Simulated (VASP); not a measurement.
# Ga3Sb (P1) in VASP: relaxation of cell and atoms with PBE

Aim: the relaxation of cell and atoms of Ga3Sb with PBE.

All numbers are computed with VASP 6.6.1; they aren't measurements. Logs are shortened: lines on timing, memory, paths and dates and some standing lists are left out, and cuts for length are marked.

## 1. The crystal as given

The typed cell holds 8 atoms: a = 4.225 Å, b = 8.606 Å, c = 4.704 Å, α = 90.21°, β = 87.97°, γ = 88.62°.

The cell was built by a generator and needn't be a form met in nature.

## 2. Relaxation of cell and atoms, PBE

INCAR reads:

```
ALGO = Fast ; EDIFF = 1E-5
EDIFFG = -0.03 ; ENCUT = 520
GGA = PE ; IBRION = 2
ISIF = 3 ; ISMEAR = 0
ISYM = 0 ; KPAR = 4
LASPH = True ; LCHARG = False
LREAL = Auto ; LWAVE = False
NELM = 80 ; NSW = 110
PREC = Normal ; SIGMA = 0.15
```

KPOINTS reads:

```
k-points
0
Gamma
  5 3 5
```

POSCAR reads:

```
Ga3Sb
1.0
    4.2241529400      0.0513528200      0.0744865600
    0.1027056500      8.6056251200     -0.0165780600
    0.0838733900     -0.0093336200      4.7031661000
Ga Sb
6 2
Direct
    0.9935324100      0.2610449600      0.5185903900
    0.0155399500      0.7731349200      0.4745919300
    0.6035481900      0.0034072100      0.5291949400
    0.4460689400      0.5277508700      0.5093285400
    0.9847868100      0.0236605100      0.0526705800
    0.9771090400      0.4958294200      0.0357286700
    0.5498082500      0.2194067900      0.9937899600
    0.4969281100      0.7271313900      0.9488839600
```

Potentials or basis: VASP PAW PBE potentials, release 64 (Ga_d, Sb).

The run is started by

```
$ cat potpaw_PBE.64/Ga_d/POTCAR potpaw_PBE.64/Sb/POTCAR > POTCAR
$ mpirun -np 4 vasp_std > vasp.out
```

OUTCAR:

```text
EDIFF = 1E-5
   EDIFFG = -0.03
   ENCUT = 520
   GGA = PE
   IBRION = 2
   ISIF = 3
   ISMEAR = 0
   ISYM = 0
   LASPH = True
   LREAL = Auto
   NELM = 80
   NSW = 110
   PREC = Normal

 ion  position               nearest neighbor table
   1  0.994  0.261  0.519-   3 2.79   7 2.90   7 3.18   7 3.31
   2  0.016  0.773  0.475-   3 2.61   4 2.76   8 3.09   8 3.10   8 3.16
   3  0.604  0.003  0.529-   2 2.61   5 2.72   1 2.79   7 2.86   8 3.13   7 3.15
   4  0.446  0.528  0.509-   8 2.70   2 2.76   8 3.15
   5  0.985  0.024  0.053-   7 2.49   3 2.72   7 2.96   8 3.33
   6  0.977  0.496  0.036-   8 2.85   8 3.02   7 3.03   7 3.35
   7  0.550  0.219  0.994-   5 2.49   3 2.86   1 2.90   5 2.96   6 3.03   3 3.15   1 3.18   1 3.31
                             6 3.35
   8  0.497  0.727  0.949-   4 2.70   6 2.85   6 3.02   2 3.09   2 3.10   3 3.13   4 3.15   2 3.16
                             5 3.33

IMPORTANT INFORMATION: All symmetrisations will be switched off!
NOSYMM: (Re-)initialisation of all symmetry stuff for point group C_1.

----------------------------------------------------------------------------------------

                                     Primitive cell

  volume of cell :     170.8877

  direct lattice vectors                    reciprocal lattice vectors
     4.224152940  0.051352820  0.074486560     0.236842893 -0.002834799 -0.004229337
     0.102705650  8.605625120 -0.016578060    -0.001417399  0.116220472  0.000255921
     0.083873390 -0.009333620  4.703166100    -0.003756004  0.000454559  0.212690611

  length of vectors
     4.225121705  8.606253946  4.703923174     0.236897614  0.116229397  0.212724259

  position of ions in fractional coordinates (direct lattice)
     0.993532410  0.261044960  0.518590390
     0.015539950  0.773134920  0.474591930
     0.603548190  0.003407210  0.529194940
     0.446068940  0.527750870  0.509328540
     0.984786810  0.023660510  0.052670580
     0.977109040  0.495829420  0.035728670
     0.549808250  0.219406790  0.993789960
     0.496928110  0.727131390  0.948883960

  ion indices of the primitive-cell ions
   primitive index   ion index
                 1           1
                 2           2
                 3           3
                 4           4
                 5           5
                 6           6
                 7           7
                 8           8

----------------------------------------------------------------------------------------

 KPOINTS: k-points

Automatic generation of k-mesh.
 Grid dimensions read from file:
 generate k-points for:    5    3    5

 Generating k-lattice:

  Cartesian coordinates                     Fractional coordinates (reciprocal lattice)
     0.047368579 -0.000566960 -0.000845867     0.200000000 -0.000000000 -0.000000000
    -0.000472466  0.038740157  0.000085307    -0.000000000  0.333333333  0.000000000
    -0.000751201  0.000090912  0.042538122     0.000000000  0.000000000  0.200000000

  Length of vectors
     0.047379523  0.038743132  0.042544852

  Shift w.r.t. Gamma in fractional coordinates (k-lattice)
     0.000000000  0.000000000  0.000000000

 Subroutine IBZKPT returns following result:
 ===========================================

 Found     38 irreducible k-points:

 Following reciprocal coordinates:
            Coordinates               Weight
  0.000000  0.000000  0.000000      1.000000
  0.200000 -0.000000 -0.000000      2.000000
  0.400000  0.000000 -0.000000      2.000000
  0.000000  0.333333  0.000000      2.000000
  0.200000  0.333333 -0.000000      2.000000
  0.400000  0.333333 -0.000000      2.000000
[... 16 lines left out ...]
 -0.200000 -0.333333  0.200000      2.000000
 -0.000000  0.000000  0.400000      2.000000
 [... further k-points ...]
   k-points           NKPTS =     38   k-points in BZ     NKDIM =     38   number of bands    NBANDS=     52
   number of dos      NEDOS =    301   number of ions     NIONS =      8
   total plane-waves  NPLWV =  32256
   dimension x,y,z NGX =    24 NGY =   48 NGZ =   28
   dimension x,y,z NGXF=    48 NGYF=   96 NGZF=   56
   ions per type =               6   2
   NGX,Y,Z   is equivalent  to a cutoff of   9.44,  9.27,  9.90 a.u.
   NGXF,Y,Z  is equivalent  to a cutoff of  18.89, 18.54, 19.79 a.u.
 SYSTEM =  unknown system
   PREC   = normal    normal or accurate (medium, high low for compatibility)
   ISTART =      0    job   : 0-new  1-cont  2-samecut
   ICHARG =      2    charge: 1-file 2-atom 10-const
   ISPIN  =      1    spin polarized calculation?
   LNONCOLLINEAR =      F non collinear calculations
   LSORBIT =      F    spin-orbit coupling
   LASPH  =      T    aspherical Exc in radial PAW
   ENCUT  =  520.0 eV  38.22 Ry    6.18 a.u.   7.86 16.00  8.75*2*pi/ulx,y,z
   NELM   =     80;   NELMIN=  2; NELMDL= -5     # of ELM steps
   EDIFF  = 0.1E-04   stopping-criterion for ELM
   LREAL  =      T    real-space projection
   EDIFFG = -.3E-01   stopping-criterion for IOM
   NSW    =    110    number of steps for IOM
   IBRION =      2    ionic relax: 0-MD 1-quasi-New 2-CG
   NFREE  =      1    steps in history (QN), initial steepest desc. (CG)
   ISIF   =      3    stress and relaxation
   ISYM   =      0    0-nonsym 1-usesym 2-fastsym
   POTIM  = 0.5000    time-step for ionic-motion
   TEBEG  =    0.0;   TEEND  =   0.0 temperature during run
   PSTRESS=    0.0 pullay stress
   NELECT =      88.0000    total number of electrons
   NUPDOWN=      -1.0000    fix difference up-down
   EMIN   =  10.00;   EMAX   =-10.00  energy-range for DOS
   EFERMI =   0.00;   METHOD = LEGACY
   ISMEAR =     0;   SIGMA  =   0.15  broadening in eV -4-tet -1-fermi 0-gaus
   EFERMI_NEDOS =   21; number of points for ismear=-14 and -15
   IALGO  =     68    algorithm
   IMIX   =      4    mixing-type and parameters
     AMIX     =   0.40;   BMIX     =  1.00
     AMIX_MAG =   1.60;   BMIX_MAG =  1.00
  volume/ion in A,a.u.               =      21.36       144.15
  Fermi-wavevector in a.u.,A,eV,Ry     =   1.312196  2.479691 23.427316  1.721859
  Thomas-Fermi vector in A             =   2.442605
   LORBIT       =      0    0 simple, 1 ext, 2 COOP (PROOUT), +10 PAW based schemes
   GGA     = PE    functional components
   LHFCALC =     F    Hartree Fock is set to
   AEXX    =    0.0000 exact exchange contribution
   IVDW    =     0    specifies the selected vdW correction
   LEPSILON=     F    determine dielectric tensor
   LRPA    =     F    only Hartree local field effects (RPA)
 conjugate gradient relaxation of ions
 non-spin polarized calculation
 RMM-DIIS sequential band-by-band and
 Gauss-broadening in eV      SIGMA  =   0.15
  energy-cutoff  :      520.00
  volume of cell :      170.89
 maximum number of plane-waves:      4624
   NGX = 15   NGY = 31   NGZ = 17

--------------------------------------- Ionic step        1  -------------------------------------------

 number of electron      87.9999999 magnetization

 Free energy of the ion-electron system (eV)
  ---------------------------------------------------
  ext. energy  EPLUGINS =         0.00000000
  ---------------------------------------------------
  free energy    TOTEN  =       -24.42246652 eV

  energy without entropy =      -24.39667183  energy(sigma->0) =      -24.40956918

------------------------ aborting loop because EDIFF is reached ----------------------------------------

  FORCE on cell =-STRESS in cart. coord.  units (eV):
  Direction    XX          YY          ZZ          XY          YZ          ZX
  --------------------------------------------------------------------------------------
  -------------------------------------------------------------------------------------
  Total        4.4973716      5.3150716      5.0861062     -3.4876365      0.5487022     -0.1265281
  in kB       42.1656343     49.8320763     47.6853845    -32.6987440      5.1444218     -1.1862789
  external PRESSURE =      46.5610317 kB  Pullay stress =       0.0000000 kB
[... 107 lines left out ...]
  FREE ENERGIE OF THE ION-ELECTRON SYSTEM (eV)
  ---------------------------------------------------
  free  energy   TOTEN  =       -25.0238149041 eV

  energy  without entropy=      -24.9966929677  energy(sigma->0) =      -25.01025394

[... ionic steps 4 to 43 ...]

--------------------------------------- Ionic step       44  -------------------------------------------

 number of electron      88.0000058 magnetization

------------------------ aborting loop because EDIFF is reached ----------------------------------------

  FORCE on cell =-STRESS in cart. coord.  units (eV):
  Direction    XX          YY          ZZ          XY          YZ          ZX
  --------------------------------------------------------------------------------------
  -------------------------------------------------------------------------------------
  Total       -0.0225378     -0.0261298      0.0019407     -0.0274097      0.0334596      0.0698387
  in kB       -0.2043463     -0.2369147      0.0175962     -0.2485196      0.3033729      0.6332158
  external PRESSURE =      -0.1412216 kB  Pullay stress =       0.0000000 kB
[... 69 lines left out ...]
  energy  without entropy=      -25.2266049777  energy(sigma->0) =      -25.24254580

--------------------------------------- Ionic step       46  -------------------------------------------

 number of electron      88.0000062 magnetization

 Free energy of the ion-electron system (eV)
  ---------------------------------------------------
  ext. energy  EPLUGINS =         0.00000000
  ---------------------------------------------------
  free energy    TOTEN  =       -25.25880985 eV

  energy without entropy =      -25.22666648  energy(sigma->0) =      -25.24273817

 E-fermi :   5.9638     XC(G=0): -10.4758

 val. band max:        5.9350178319   @ k =   0.4000   0.0000  -0.0000
 cond. band min:       5.9797841200   @ k =  -0.0000   0.3333   0.4000
 fundamental gap:      0.0447662880
 Fermi energy:         5.9637781058

 k-point     1 :       0.0000    0.0000    0.0000
  band No.  band energies     occupation
      1      -9.0543      2.00000
      2      -9.0222      2.00000
      3      -8.9952      2.00000
      4      -8.9889      2.00000
      5      -8.9784      2.00000
      6      -8.9766      2.00000
[... 1309 lines left out ...]
     51       8.3638      0.00000
     52       8.4693      0.00000

 [... further k-points ...]

------------------------ aborting loop because EDIFF is reached ----------------------------------------

  FORCE on cell =-STRESS in cart. coord.  units (eV):
  Direction    XX          YY          ZZ          XY          YZ          ZX
  --------------------------------------------------------------------------------------
  -------------------------------------------------------------------------------------
  Total       -0.0468831     -0.1117476     -0.0795311      0.0558150      0.0020498      0.1012772
  in kB       -0.4251844     -1.0134425     -0.7212696      0.5061883      0.0185901      0.9184864
  external PRESSURE =      -0.7199655 kB  Pullay stress =       0.0000000 kB
[... 23 lines left out ...]
  FREE ENERGIE OF THE ION-ELECTRON SYSTEM (eV)
  ---------------------------------------------------
  free  energy   TOTEN  =       -25.2588098520 eV

  energy  without entropy=      -25.2266664795  energy(sigma->0) =      -25.24273817

 reached required accuracy - stopping structural energy minimisation
```

Wall time 19 min (4 MPI ranks of Intel Xeon Platinum 8259CL at 2.50GHz (Skylake/Cascade Lake), shared host); peak memory 0.33 GiB.

Results:

- Free energy: -25.2588 eV
- Relaxed volume: 22.08 Å³/atom
- Relaxed cell: a = 4.162 Å, b = 8.704 Å, c = 4.881 Å, α = 89.93°, β = 87.61°, γ = 90.14°
- Space group after relaxing (to 0.05 Å): P1 (No. 1)
- Energy gained by relaxing: 104.5 meV/atom
- Ionic steps: 46
- Pressure after relaxing: -0.1 GPa
- Largest force after relaxing: 0.026 eV/Å
- Band gap on the k mesh: none (metal or under the smearing width)

Forces in eV/Å, atoms in the order of the input:
```
Ga   0.003  0.009 -0.011
Ga  -0.010  0.008  0.012
Ga  -0.011  0.016  0.000
Ga   0.007  0.007  0.009
Ga   0.022  0.003 -0.014
Ga  -0.011 -0.018 -0.010
Sb   0.002 -0.015  0.009
Sb  -0.001 -0.011  0.005
```

Step by step:
| step | energy change (eV) | largest force (eV/Å) | pressure (GPa) | volume (Å³) |
| --- | --- | --- | --- | --- |
| 1 | 0.0000 | 2.4981 | 4.66 | 170.89 |
| 3 | -0.6013 | 0.4090 | -1.42 | 186.94 |
| 5 | -0.7097 | 0.2717 | 1.26 | 175.51 |
| 7 | -0.7477 | 0.2319 | 0.19 | 177.67 |
| 9 | -0.7664 | 0.1857 | -0.26 | 178.94 |
| 11 | -0.7811 | 0.1580 | 0.14 | 177.47 |
| 13 | -0.7872 | 0.1479 | 0.76 | 175.93 |
| 15 | -0.7871 | 0.1383 | 0.21 | 176.05 |
| 17 | -0.8044 | 0.1217 | 0.00 | 177.13 |
| 19 | -0.8177 | 0.0812 | -0.18 | 177.28 |
| 21 | -0.8263 | 0.0595 | 0.06 | 176.15 |
| 23 | -0.8266 | 0.0699 | 0.11 | 176.00 |
| 25 | -0.8266 | 0.0711 | -0.03 | 175.83 |
| 27 | -0.8265 | 0.0705 | 0.24 | 175.78 |
| 29 | -0.8289 | 0.0750 | -0.05 | 177.27 |
| 31 | -0.8310 | 0.0519 | -0.37 | 177.89 |
| 33 | -0.8322 | 0.0399 | -0.36 | 177.81 |
| 35 | -0.8334 | 0.0453 | -0.06 | 177.16 |
| 37 | -0.8341 | 0.0418 | -0.10 | 176.92 |
| 39 | -0.8345 | 0.0553 | -0.18 | 176.67 |
| 41 | -0.8345 | 0.0572 | 0.05 | 176.64 |
| 43 | -0.8350 | 0.0374 | -0.09 | 176.64 |
| 45 | -0.8360 | 0.0306 | -0.11 | 176.83 |
| 46 | -0.8363 | 0.0262 | -0.07 | 176.66 |

Final structure:
```
CELL_PARAMETERS angstrom
4.16110 -0.00526 0.08946
-0.00971 8.70357 0.00454
0.09908 0.00350 4.88016
ATOMIC_POSITIONS crystal
Ga 0.00928 0.26993 0.51000
Ga 0.02416 0.77082 0.49704
Ga 0.51357 0.01741 0.51392
Ga 0.50321 0.51130 0.50282
Ga 0.00064 0.99101 0.04235
Ga 0.00278 0.49321 0.04114
Sb 0.50361 0.23919 0.98968
Sb 0.51007 0.73850 0.96584
```

The «fundamental gap» in VASP's log is the distance between the sampled levels on either side of the Fermi energy, which even a metal has on a finite mesh.

A second look at the settings:

There is a warning in the output of the VASP run above:

```
You have a (more or less) 'small supercell' and for smaller cells
it is recommended to use the reciprocal-space projection scheme!
The real-space optimization is not efficient for small cells and it
is also less accurate ...
Therefore, set LREAL=.FALSE. in the INCAR file.
```

LREAL = Auto evaluates the projectors on a real-space grid. That approximation is meant to save time in large cells, and LREAL = .FALSE. avoids its error.

So the calculation was run again with this line in the INCAR, all else as before:

```
LREAL = .FALSE.
```

The warning no longer appears.

|  | first run | second run |
| --- | --- | --- |
| energy per atom, σ → 0 (eV) | -3.1553 | -3.1551 |
| relaxed volume per atom (Å³) | 22.08 | 22.03 |
| relaxed length of the first cell vector (Å) | 4.162 | 4.183 |
| relaxed length of the second cell vector (Å) | 8.704 | 8.707 |
| relaxed length of the third cell vector (Å) | 4.881 | 4.842 |

The relaxed cell differs a little between the runs, which may also reflect where each relaxation stopped.

Both runs used VASP 6.6.1, the later one in a build with local bug fixes that don't change this comparison. The second took 37 min on one core of an Intel Xeon 6975P-C, on a shared host.
